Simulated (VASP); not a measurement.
Crystal: SiGe3.

```xyz
4
Lattice="2.7869 0.0000 0.0000 -1.3934 2.4135 0.0000 0.0000 0.0000 11.1292" Properties=species:S:1:pos:R:3 pbc="T T T"
Si    0.0000    0.0000    5.5646
Ge    0.0000    0.0000    8.2273
Ge    0.0000    0.0000    0.0000
Ge    0.0000    0.0000    2.9019
```

```yaml
Program: VASP 6.6.1
Task: relaxation of cell and atoms
Functional: PBE
Potentials_or_basis: VASP PAW PBE potentials, release 64 (Si, Ge_d)
Cutoff: 600 eV
k_mesh: 18 × 18 × 4
Occupations: gaussian, width 0.1 eV
Spin: no spin polarisation
```

At the start: pressure -0.8 GPa; volume 18.71 Å³/atom.

Q: How do energy, volume and symmetry change on relaxing?

A: Over 15 steps the energy falls by 28.5 meV/atom and the volume is 18.27 Å³/atom (-2.4 %); space group P6/mmm (No. 191, to 0.1 Å) before and after.

Step by step:
```
step  energy change (eV)  largest force (eV/Å)  pressure (GPa)  volume (Å³)
   1              0.0000                0.0149           -0.79        74.86
   2             -0.1000                0.2146           -0.28        73.79
   3             -0.1026                0.2505           -0.08        73.56
   4             -0.1026                0.2456           -0.06        73.59
   5             -0.1079                0.1812           -0.11        73.48
   6             -0.1136                0.0457           -0.29        73.27
   7             -0.1139                0.0024           -0.17        73.20
   8             -0.1139                0.0057           -0.24        73.21
   9             -0.1137                0.0056            0.16        72.74
  10             -0.1141                0.0032            0.14        73.05
  11             -0.1140                0.0033           -0.09        73.07
  12             -0.1141                0.0012            0.13        73.05
  13             -0.1141                0.0033           -0.05        73.06
  14             -0.1141                0.0009           -0.01        73.06
  15             -0.1141                0.0011            0.05        73.09
```

Final structure:
```
Si Ge
1.0
     2.82959    0.00000    0.00000
    -1.41479    2.45049    0.00000
     0.00000    0.00000   10.54158
Si Ge
1 3
Direct
  0.00000 0.00000 0.50000
  0.00000 0.00000 0.74355
  0.00000 0.00000 0.00000
  0.00000 0.00000 0.25645
```

Caveat: the highest band isn't always empty, so the run may have too few bands.

Time and hardware: the PBE cell relaxation behind this (4 atoms in its input) needed 23 min on one MPI rank of Intel Xeon Platinum 8259CL (Skylake/Cascade Lake). The command was `mpirun -np 1 vasp_std > vasp.out`. The host was shared with other jobs, which can slow a run.

Refining the calculation:

The output of the VASP run above holds a warning:

```
Your highest band is occupied at some k-points! Unless you are
performing a calculation for an insulator or semiconductor, without
unoccupied bands, you have included TOO FEW BANDS!! Please increase
the parameter NBANDS in file INCAR to ensure that the highest band
is unoccupied at all k-points. It is always recommended to include
a few unoccupied bands to accelerate the convergence of
molecular-dynamics runs (even for insulators or semiconductors),
since the presence of unoccupied bands improves wavefunction
prediction and helps to suppress 'band-crossings'.
```

With 27 bands the highest one wasn't always empty. A run without an empty band can't tell whether further states should be occupied, and if they should, its results are off.

So the calculation was run again with this line in the INCAR, and nothing else changed:

```
NBANDS = 38
```

The warning no longer appears.

|  | first run | second run |
| --- | --- | --- |
| relaxed volume per atom (Å³) | 18.27 | 18.29 |
| relaxed length of the first cell vector (Å) | 2.830 | 2.830 |
| relaxed length of the third cell vector (Å) | 10.542 | 10.550 |

Here the values hardly move, which could only be known by checking.

Both runs used VASP 6.6.1, the later one in a build with local bug fixes. The second took 18 min on one core of an Intel Xeon 6975P-C, on a shared host.
